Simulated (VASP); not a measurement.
# Ga2SiS (P4/mmm) in VASP: further runs

Runs on Ga2SiS. Level: PBE. Tasks: relaxation of cell and atoms, single point.

Program: VASP 6.6.1. These are calculated values, not measurements. Logs are shortened: lines on timing, memory, paths and dates and some standing lists are left out, and cuts for length are marked.

## Step 1: The cell of the first run

The structure is tetragonal, space group P4/mmm (No. 123). Conventional cell: a = 3.683 Å, b = 3.683 Å, c = 5.207 Å, α = 90.00°, β = 90.00°, γ = 90.00°. Within 3.4 Å of Ga (site symmetry 4/mmm) lie 2 S at 2.60 Å and 4 Si at 2.60 Å. Ga (site symmetry 4/mmm) has 2 Si at 2.60 Å and 4 S at 2.60 Å within 3.4 Å. Si (site symmetry 4/mmm) has 6 Ga at 2.60 Å within 3.4 Å. Within 3.4 Å of S (site symmetry 4/mmm) lie 6 Ga at 2.60 Å.

The cell was generated, and may not be a known phase.

## Step 2: Relaxation of cell and atoms, PBE

The input, INCAR:

```
SYSTEM = Ga2SiS
PREC = Accurate
ENCUT = 500
EDIFF = 1E-7
ISMEAR = 0
SIGMA = 0.15
LREAL = .False.
LASPH = .True.
NELM = 120
ALGO = Normal
ISIF = 3
LWAVE = .False.
LCHARG = .False.
GGA = PE
IBRION = 2
NSW = 36
EDIFFG = -0.08
GGA_COMPAT = .False.
NELMIN = 4
```

The input, KPOINTS:

```
Automatic mesh
0
Gamma
  4 4 3
  0 0 0
```

The input, POSCAR:

```
Ga2SiS
1.0
    3.6827650100      0.0000000000      0.0000000000
    0.0000000000      3.6827650100      0.0000000000
    0.0000000000      0.0000000000      5.2065637200
Ga Si S
2 1 1
Direct
    0.0000000000      0.0000000000      0.0000000000
    0.5000000000      0.5000000000      0.5000000000
    0.5000000000      0.5000000000      0.0000000000
    0.0000000000      0.0000000000      0.5000000000
```

Potentials or basis: VASP PAW PBE potentials, release 64 (Ga_d, Si, S).

On the command line:

```sh
cat potpaw_PBE.64/Ga_d/POTCAR potpaw_PBE.64/Si/POTCAR potpaw_PBE.64/S/POTCAR > POTCAR
mpirun -np 1 vasp_std > vasp.out
```

OUTCAR:

```text
SYSTEM = Ga2SiS
   PREC = Accurate
   ENCUT = 500
   EDIFF = 1E-7
   ISMEAR = 0
   LREAL = .False.
   LASPH = .True.
   NELM = 120
   ISIF = 3
   GGA = PE
   IBRION = 2
   NSW = 36
   EDIFFG = -0.08
   NELMIN = 4

 ion  position               nearest neighbor table
   1  0.000  0.000  0.000-   4 2.60   4 2.60   3 2.60   3 2.60   3 2.60   3 2.60
   2  0.500  0.500  0.500-   3 2.60   3 2.60   4 2.60   4 2.60   4 2.60   4 2.60
   3  0.500  0.500  0.000-   2 2.60   2 2.60   1 2.60   1 2.60   1 2.60   1 2.60
   4  0.000  0.000  0.500-   1 2.60   1 2.60   2 2.60   2 2.60   2 2.60   2 2.60

  LATTYP: Found a simple tetragonal cell.
 ALAT       =     3.6827650100
 C/A-ratio  =     1.4137648495

  Lattice vectors:

 A1 = (   3.6827650100,   0.0000000000,   0.0000000000)
 A2 = (   0.0000000000,   3.6827650100,   0.0000000000)
 A3 = (   0.0000000000,   0.0000000000,   5.2065637200)

Analysis of symmetry for initial positions (statically):
=====================================================================
 Subroutine PRICEL returns:
 Original cell was already a primitive cell.

 Routine SETGRP: Setting up the symmetry group for a
 simple tetragonal supercell.

 Subroutine GETGRP returns: Found 16 space group operations
 (whereof 16 operations were pure point group operations)
 out of a pool of 16 trial point group operations.

The static configuration has the point symmetry D_4h.

Analysis of symmetry for dynamics (positions and initial velocities):
=====================================================================
 Subroutine PRICEL returns:
 Original cell was already a primitive cell.

 Routine SETGRP: Setting up the symmetry group for a
 simple tetragonal supercell.

 Subroutine GETGRP returns: Found 16 space group operations
 (whereof 16 operations were pure point group operations)
 out of a pool of 16 trial point group operations.

The dynamic configuration has the point symmetry D_4h.

 Subroutine INISYM returns: Found 16 space group operations
 (whereof 16 operations are pure point group operations),
 and found     1 'primitive' translations

----------------------------------------------------------------------------------------

                                     Primitive cell

  volume of cell :      70.6154

  direct lattice vectors                    reciprocal lattice vectors
     3.682765010  0.000000000  0.000000000     0.271535109  0.000000000  0.000000000
     0.000000000  3.682765010  0.000000000     0.000000000  0.271535109  0.000000000
     0.000000000  0.000000000  5.206563720     0.000000000  0.000000000  0.192065257

  length of vectors
     3.682765010  3.682765010  5.206563720     0.271535109  0.271535109  0.192065257

  position of ions in fractional coordinates (direct lattice)
     0.000000000  0.000000000  0.000000000
     0.500000000  0.500000000  0.500000000
     0.500000000  0.500000000  0.000000000
     0.000000000  0.000000000  0.500000000

  ion indices of the primitive-cell ions
   primitive index   ion index
                 1           1
                 2           2
                 3           3
                 4           4

----------------------------------------------------------------------------------------

 KPOINTS: Automatic mesh

Automatic generation of k-mesh.
 Grid dimensions read from file:
 generate k-points for:    4    4    3

 Generating k-lattice:

  Cartesian coordinates                     Fractional coordinates (reciprocal lattice)
     0.067883777  0.000000000  0.000000000     0.250000000  0.000000000  0.000000000
     0.000000000  0.067883777  0.000000000     0.000000000  0.250000000  0.000000000
     0.000000000  0.000000000  0.064021752     0.000000000  0.000000000  0.333333333

  Length of vectors
     0.067883777  0.067883777  0.064021752

  Shift w.r.t. Gamma in fractional coordinates (k-lattice)
     0.000000000  0.000000000  0.000000000

 Subroutine IBZKPT returns following result:
 ===========================================

 Found     12 irreducible k-points:

 Following reciprocal coordinates:
            Coordinates               Weight
  0.000000  0.000000  0.000000      1.000000
  0.250000  0.000000  0.000000      4.000000
  0.500000  0.000000  0.000000      2.000000
  0.250000  0.250000  0.000000      4.000000
  0.500000  0.250000  0.000000      4.000000
  0.500000  0.500000  0.000000      1.000000
  0.000000  0.000000  0.333333      2.000000
  0.250000  0.000000  0.333333      8.000000
  0.500000  0.000000  0.333333      4.000000
  0.250000  0.250000  0.333333      8.000000
  0.500000  0.250000  0.333333      8.000000
  0.500000  0.500000  0.333333      2.000000
   k-points           NKPTS =     12   k-points in BZ     NKDIM =     12   number of bands    NBANDS=     22
   number of dos      NEDOS =    301   number of ions     NIONS =      4
   total plane-waves  NPLWV =  31360
   dimension x,y,z NGX =    28 NGY =   28 NGZ =   40
   dimension x,y,z NGXF=    56 NGYF=   56 NGZF=   80
   ions per type =               2   1   1
   NGX,Y,Z   is equivalent  to a cutoff of  12.64, 12.64, 12.77 a.u.
   NGXF,Y,Z  is equivalent  to a cutoff of  25.28, 25.28, 25.54 a.u.
 SYSTEM =  Ga2SiS
   PREC   = accura    normal or accurate (medium, high low for compatibility)
   ISTART =      0    job   : 0-new  1-cont  2-samecut
   ICHARG =      2    charge: 1-file 2-atom 10-const
   ISPIN  =      1    spin polarized calculation?
   LNONCOLLINEAR =      F non collinear calculations
   LSORBIT =      F    spin-orbit coupling
   LASPH  =      T    aspherical Exc in radial PAW
   ENCUT  =  500.0 eV  36.75 Ry    6.06 a.u.   6.71  6.71  9.49*2*pi/ulx,y,z
   NELM   =    120;   NELMIN=  4; NELMDL= -5     # of ELM steps
   EDIFF  = 0.1E-06   stopping-criterion for ELM
   LREAL  =      F    real-space projection
   EDIFFG = -.8E-01   stopping-criterion for IOM
   NSW    =     36    number of steps for IOM
   IBRION =      2    ionic relax: 0-MD 1-quasi-New 2-CG
   NFREE  =      1    steps in history (QN), initial steepest desc. (CG)
   ISIF   =      3    stress and relaxation
   ISYM   =      2    0-nonsym 1-usesym 2-fastsym
   POTIM  = 0.5000    time-step for ionic-motion
   TEBEG  =    0.0;   TEEND  =   0.0 temperature during run
   PSTRESS=    0.0 pullay stress
   NELECT =      36.0000    total number of electrons
   NUPDOWN=      -1.0000    fix difference up-down
   EMIN   =  10.00;   EMAX   =-10.00  energy-range for DOS
   EFERMI =   0.00;   METHOD = LEGACY
   ISMEAR =     0;   SIGMA  =   0.15  broadening in eV -4-tet -1-fermi 0-gaus
   EFERMI_NEDOS =   21; number of points for ismear=-14 and -15
   IALGO  =     38    algorithm
   IMIX   =      4    mixing-type and parameters
     AMIX     =   0.40;   BMIX     =  1.00
     AMIX_MAG =   1.60;   BMIX_MAG =  1.00
  volume/ion in A,a.u.               =      17.65       119.13
  Fermi-wavevector in a.u.,A,eV,Ry     =   1.307804  2.471391 23.270735  1.710351
  Thomas-Fermi vector in A             =   2.438514
   LORBIT       =      0    0 simple, 1 ext, 2 COOP (PROOUT), +10 PAW based schemes
   GGA     = PE    functional components
   LHFCALC =     F    Hartree Fock is set to
   AEXX    =    0.0000 exact exchange contribution
   IVDW    =     0    specifies the selected vdW correction
   LEPSILON=     F    determine dielectric tensor
   LRPA    =     F    only Hartree local field effects (RPA)
 conjugate gradient relaxation of ions
 non-spin polarized calculation
 Gauss-broadening in eV      SIGMA  =   0.15
  energy-cutoff  :      500.00
  volume of cell :       70.62
 maximum number of plane-waves:      1868
 NGX is ok and might be reduce to    28
   NGX = 13   NGY = 13   NGZ = 19

--------------------------------------- Ionic step        1  -------------------------------------------

 number of electron      35.9999985 magnetization

 Free energy of the ion-electron system (eV)
  ---------------------------------------------------
  ext. energy  EPLUGINS =         0.00000000
  ---------------------------------------------------
  free energy    TOTEN  =       -15.54528152 eV

  energy without entropy =      -15.52005452  energy(sigma->0) =      -15.53266802

------------------------ aborting loop because EDIFF is reached ----------------------------------------

  FORCE on cell =-STRESS in cart. coord.  units (eV):
  Direction    XX          YY          ZZ          XY          YZ          ZX
  --------------------------------------------------------------------------------------
  -------------------------------------------------------------------------------------
  Total        1.2889570      1.2889570      0.5275891      0.0000000      0.0000000      0.0000000
  in kB       29.2448785     29.2448785     11.9703597      0.0000000      0.0000000      0.0000000
  external PRESSURE =      23.4867056 kB  Pullay stress =       0.0000000 kB

 VOLUME and BASIS-vectors are now :
 -----------------------------------------------------------------------------
  energy-cutoff  :      500.00
  volume of cell :       70.62
      direct lattice vectors                 reciprocal lattice vectors
     3.682765010  0.000000000  0.000000000     0.271535109  0.000000000  0.000000000
     0.000000000  3.682765010  0.000000000     0.000000000  0.271535109  0.000000000
     0.000000000  0.000000000  5.206563720     0.000000000  0.000000000  0.192065257
[... 115 lines left out ...]
 POSITION                                       TOTAL-FORCE (eV/Angst)
 -----------------------------------------------------------------------------------
      0.00000      0.00000      0.00000         0.000000     -0.000000      0.000000
      1.86689      1.86689      2.61804        -0.000000      0.000000      0.000000
      1.86689      1.86689      0.00000         0.000000     -0.000000      0.000000
     -0.00000      0.00000      2.61804         0.000000     -0.000000      0.000000
 -----------------------------------------------------------------------------------
    total drift:                                0.000000      0.000000      0.000000

  FREE ENERGIE OF THE ION-ELECTRON SYSTEM (eV)
  ---------------------------------------------------
  free  energy   TOTEN  =       -15.5641009871 eV

  energy  without entropy=      -15.5366109317  energy(sigma->0) =      -15.55035596

--------------------------------------- Ionic step        5  -------------------------------------------

 number of electron      36.0000001 magnetization

 Free energy of the ion-electron system (eV)
  ---------------------------------------------------
  ext. energy  EPLUGINS =         0.00000000
  ---------------------------------------------------
  free energy    TOTEN  =       -15.56522209 eV

  energy without entropy =      -15.53713108  energy(sigma->0) =      -15.55117659

 E-fermi :   5.9508     XC(G=0): -10.6288

 val. band max:        5.9374747448   @ k =   0.5000   0.2500   0.3333
 cond. band min:       5.9573294931   @ k =   0.2500   0.2500   0.0000
 fundamental gap:      0.0198547484
 Fermi energy:         5.9508167547

 k-point     1 :       0.0000    0.0000    0.0000
  band No.  band energies     occupation
      1      -8.9896      2.00000
      2      -8.7551      2.00000
      3      -8.7437      2.00000
      4      -8.7170      2.00000
      5      -8.7128      2.00000
      6      -8.7065      2.00000
[... 14 lines left out ...]
     21       9.3112      0.00000
     22      12.9398      0.00000
[... 295 lines left out ...]
 POSITION                                       TOTAL-FORCE (eV/Angst)
 -----------------------------------------------------------------------------------
      0.00000      3.73960      0.00000         0.000000     -0.000000      0.000000
      1.86980      1.86980      2.60713        -0.000000      0.000000      0.000000
      1.86980      1.86980      0.00000         0.000000     -0.000000      0.000000
     -0.00000      3.73960      2.60713         0.000000     -0.000000      0.000000
 -----------------------------------------------------------------------------------
    total drift:                                0.000000      0.000000      0.000000

  FREE ENERGIE OF THE ION-ELECTRON SYSTEM (eV)
  ---------------------------------------------------
  free  energy   TOTEN  =       -15.5652220913 eV

  energy  without entropy=      -15.5371310842  energy(sigma->0) =      -15.55117659

 reached required accuracy - stopping structural energy minimisation
```

It took 1.9 min on 1 thread of Intel Xeon 8259CL, shared host; peak memory 0.19 GiB.

Results:

* Free energy: -15.5652 eV
* Relaxed volume: 18.23 Å³/atom
* Relaxed cell: a = 3.740 Å, b = 3.740 Å, c = 5.214 Å, α = 90.00°, β = 90.00°, γ = 90.00°
* Space group after relaxing (to 0.1 Å): P4/mmm (No. 123)
* Energy gained by relaxing: 5.0 meV/atom
* Ionic steps: 5
* Pressure after relaxing: -0.1 GPa
* Band gap on the k mesh: zero (bands 18 and 19 overlap by 3.65 eV)

The path:
| step | energy change (eV) | largest force (eV/Å) | pressure (GPa) | volume (Å³) |
| --- | --- | --- | --- | --- |
| 1 | 0.0000 | 0.0000 | 2.35 | 70.62 |
| 2 | -0.0185 | 0.0000 | -0.51 | 73.29 |
| 3 | -0.0188 | 0.0000 | -0.14 | 72.95 |
| 4 | -0.0188 | 0.0000 | -0.20 | 73.00 |
| 5 | -0.0199 | 0.0000 | -0.05 | 72.92 |

Final structure:
```
CELL_PARAMETERS angstrom
3.73960 0.00000 0.00000
0.00000 3.73960 0.00000
0.00000 0.00000 5.21427
ATOMIC_POSITIONS crystal
Ga 0.00000 0.00000 0.00000
Ga 0.50000 0.50000 0.50000
Si 0.50000 0.50000 0.00000
S 0.00000 0.00000 0.50000
```

Levels at points of the mesh, in eV from the Fermi level:
```tsv
k point	band 15	band 16	band 17	band 18	band 19	band 20	band 21	band 22
(0.00, 0.00, 0.00)	-3.16	-3.16	-0.25	0.26	0.26	1.53	3.36	6.99
(0.50, 0.00, 0.00)	-4.19	-2.55	-1.89	1.03	1.18	1.89	3.55	4.69
(0.50, 0.50, 0.00)	-3.88	-3.67	-2.47	-2.47	-2.18	-1.67	3.48	3.48
```

Caveat: the k points lie up to 0.42 Å⁻¹ apart in the final cell, too coarse for converged energies and pressures of a metal.

## Step 3: Relaxation of cell and atoms, PBE

This run uses another cell than the first one, of 19.75 Å³/atom.

The input, INCAR:

```
ALGO = Normal
EDIFF = 1E-7
EDIFFG = -0.08
ENCUT = 500
GGA = PE
GGA_COMPAT = False
IBRION = 2
ISIF = 3
ISMEAR = 0
LASPH = True
LCHARG = False
LREAL = False
LWAVE = False
NELM = 120
NELMIN = 4
NSW = 36
PREC = Accurate
SIGMA = 0.15
```

The input, KPOINTS:

```
k-points
0
Gamma
  4 4 3
```

The input, POSCAR:

```
Ga2SiS
1.0
    3.8737026600      0.0000000000      0.0000000000
    0.0000000000      3.8737026600      0.0000000000
    0.0000000000      0.0000000000      5.2650968200
Ga Si S
2 1 1
Direct
    0.0000000000      0.0000000000      0.5000000000
    0.5000000000      0.5000000000      0.0000000000
    0.5000000000      0.5000000000      0.5000000000
    0.0000000000      0.0000000000      0.0000000000
```

Potentials or basis: VASP PAW PBE potentials, release 64 (Ga_d, Si, S).

On the command line:

```sh
cat potpaw_PBE.64/Ga_d/POTCAR potpaw_PBE.64/Si/POTCAR potpaw_PBE.64/S/POTCAR > POTCAR
mpirun -np 1 vasp_std > vasp.out
```

It took 1.8 min on 1 thread of Intel Xeon 8259CL, shared host; peak memory 0.19 GiB.

It converged, with:

```yaml
Free_energy: -15.5663 eV
Relaxed_volume: 18.23 Å³/atom
Relaxed_cell: a = 3.748 Å, b = 3.748 Å, c = 5.190 Å, α = 90.00°, β = 90.00°, γ = 90.00°
Space_group_after_relaxing_to_0.1_Å: P4/mmm (No. 123)
Energy_gained_by_relaxing: 24.5 meV/atom
Ionic_steps: 4
Pressure_after_relaxing: 0.1 GPa
Band_gap_on_the_k_mesh: zero (bands 18 and 19 overlap by 3.56 eV)
```

Stress tensor (GPa, compression positive):
```
-0.14  0.00  0.00
 0.00 -0.14  0.00
 0.00  0.00  0.46
```

The path:
| step | energy change (eV) | largest force (eV/Å) | pressure (GPa) | volume (Å³) |
| --- | --- | --- | --- | --- |
| 1 | 0.0000 | 0.0000 | -4.57 | 79.01 |
| 2 | -0.0928 | 0.0000 | 0.42 | 72.74 |
| 3 | -0.0931 | 0.0000 | 0.12 | 73.04 |
| 4 | -0.0979 | 0.0000 | 0.06 | 72.92 |

Final structure:
```xyz
4
Lattice="3.7484 0.0000 0.0000 0.0000 3.7484 0.0000 0.0000 0.0000 5.1899" Properties=species:S:1:pos:R:3 pbc="T T T"
Ga    0.0000    0.0000    2.5949
Ga    1.8742    1.8742    0.0000
Si    1.8742    1.8742    2.5949
S     0.0000    0.0000    0.0000
```

Levels at points of the mesh, in eV from the Fermi level:
```csv
k point,band 14,band 15,band 16,band 17,band 18,band 19,band 20,band 21,band 22
"(0.00, 0.00, 0.00)",-3.71,-3.18,-3.18,-0.30,0.26,0.26,1.51,3.33,6.96
"(0.50, 0.00, 0.00)",-5.04,-4.22,-2.58,-1.91,0.98,1.11,1.84,3.54,4.71
"(0.50, 0.50, 0.00)",-5.74,-3.88,-3.72,-2.43,-2.43,-2.14,-1.71,3.48,3.48
```

Caveat: the k points lie up to 0.42 Å⁻¹ apart in the final cell, too coarse for converged energies and pressures of a metal.

## Step 4: Relaxation of cell and atoms, PBE

This run uses another cell than the first one, of 20.55 Å³/atom.

The input, INCAR:

```
  PREC = Accurate
  ENCUT = 500
  EDIFF = 1E-7
  ISMEAR = 0
  SIGMA = 0.15
  LREAL = False
  LASPH = True
  NELM = 120
  ALGO = Normal
  ISIF = 3
  LWAVE = False
  LCHARG = False
  GGA = PE
  IBRION = 2
  NSW = 36
  EDIFFG = -0.08
  GGA_COMPAT = False
  NELMIN = 4
```

The input, KPOINTS:

```
regular mesh
0
Gamma
  4 4 2
```

The input, POSCAR:

```
Ga2SiS
1.0
    3.4721883000      0.0000000000      0.0000000000
    0.0000000000      3.4721883000      0.0000000000
    0.0000000000      0.0000000000      6.8171473000
Ga Si S
2 1 1
Direct
    0.0000000000      0.0000000000      0.7504757600
    0.0000000000      0.0000000000      0.2495242400
    0.5000000000      0.5000000000      0.5000000000
    0.5000000000      0.5000000000      0.0000000000
```

On the command line:

```sh
cat potpaw_PBE.64/Ga_d/POTCAR potpaw_PBE.64/Si/POTCAR potpaw_PBE.64/S/POTCAR > POTCAR
mpirun -np 1 vasp_std > vasp.out
```

It took 2.7 min on 1 thread of Intel Xeon 8259CL, shared host; peak memory 0.21 GiB.

It converged, with:

```yaml
Free_energy: -14.8461 eV
Relaxed_volume: 17.30 Å³/atom
Relaxed_cell: a = 3.382 Å, b = 3.382 Å, c = 6.050 Å, α = 90.00°, β = 90.00°, γ = 90.00°
Space_group_after_relaxing_to_0.1_Å: P4/mmm (No. 123)
Energy_gained_by_relaxing: 121.1 meV/atom
Ionic_steps: 6
Pressure_after_relaxing: -0.3 GPa
Largest_force_after_relaxing: 0.035 eV/Å
```

Forces in eV/Å, atoms in the order of the input:
```
Ga   0.000  0.000 -0.035
Ga   0.000  0.000  0.035
Si   0.000  0.000  0.000
S    0.000  0.000  0.000
```

Stress tensor (GPa, compression positive):
```
-0.35  0.00  0.00
 0.00 -0.35  0.00
 0.00  0.00 -0.13
```

Step by step:
```tsv
step	energy change (eV)	largest force (eV/Å)	pressure (GPa)	volume (Å³)
1	0.0000	0.1459	-7.15	82.19
2	-0.4290	0.0611	-2.38	71.72
3	-0.4644	0.0333	0.17	68.95
4	-0.4653	0.0301	0.67	68.45
5	-0.4800	0.0087	0.14	68.86
6	-0.4844	0.0350	-0.28	69.21
```

Final structure:
```xyz
4
Lattice="3.3824 0.0000 0.0000 0.0000 3.3824 0.0000 0.0000 0.0000 6.0497" Properties=species:S:1:pos:R:3 pbc="T T T"
Ga    3.3824    0.0000    4.5520
Ga    0.0000    0.0000    1.4977
Si    1.6912    1.6912    3.0249
S     1.6912    1.6912    0.0000
```

Levels at points of the mesh, in eV from the Fermi level:
| k point | band 16 | band 17 | band 18 | band 19 | band 20 | band 21 |
| --- | --- | --- | --- | --- | --- | --- |
| (0.00, 0.00, 0.00) | -1.95 | 0.20 | 1.72 | 1.72 | 3.15 | 3.75 |
| (0.50, 0.00, 0.00) | -4.14 | -1.00 | 2.19 | 3.10 | 3.42 | 3.43 |
| (0.50, 0.50, 0.00) | -3.53 | -2.15 | -2.15 | -1.53 | -0.81 | -0.22 |
| (0.00, 0.00, 0.50) | -1.93 | -0.05 | 0.86 | 0.88 | 0.88 | 4.78 |
| (0.50, 0.00, 0.50) | -1.66 | -0.97 | -0.36 | 0.88 | 3.17 | 4.73 |
| (0.50, 0.50, 0.50) | -4.23 | -3.78 | -3.78 | -1.40 | 0.87 | 3.00 |

Caveat: the k points lie up to 0.52 Å⁻¹ apart in the final cell; the volume moved by over 15 % at a fixed basis, so the end points are rough; the highest band isn't always empty, so the run may have too few bands; the relaxation stopped at a loose force limit of 0.08 eV/Å, so its end isn't a converged minimum.

[end of part 1 of 2]

The gap in the log of VASP goes by the Fermi energy; the results here count the filled bands.

A closer look at the VASP input:

The output of one of the VASP runs behind these results (Ga2SiS, PBE, 4×4×2 mesh) holds a warning:

```
Your highest band is occupied at some k-points! Unless you are
performing a calculation for an insulator or semiconductor, without
unoccupied bands, you have included TOO FEW BANDS!! Please increase
the parameter NBANDS in file INCAR to ensure that the highest band
is unoccupied at all k-points. It is always recommended to include
a few unoccupied bands to accelerate the convergence of
molecular-dynamics runs (even for insulators or semiconductors),
since the presence of unoccupied bands improves wavefunction
prediction and helps to suppress 'band-crossings'.
```

With 22 bands the highest one wasn't always empty. A run without an empty band can't tell whether further states should be occupied, and if they should, its results are off.

The run was repeated with this line in the INCAR, and nothing else changed:

```
NBANDS = 31
```

The warning no longer appears.

|  | first run | second run |
| --- | --- | --- |
| energy per atom, σ → 0 (eV) | -3.7091 | -3.7091 |
| relaxed volume per atom (Å³) | 17.30 | 17.30 |
| relaxed length of the first cell vector (Å) | 3.382 | 3.383 |
| relaxed length of the third cell vector (Å) | 6.050 | 6.048 |

Here the values hardly move, which could only be known by checking.

Both runs used VASP 6.6.1, the later one in a build with local bug fixes. The second took 60 s on one core of an Intel Xeon 6975P-C, on a shared host.
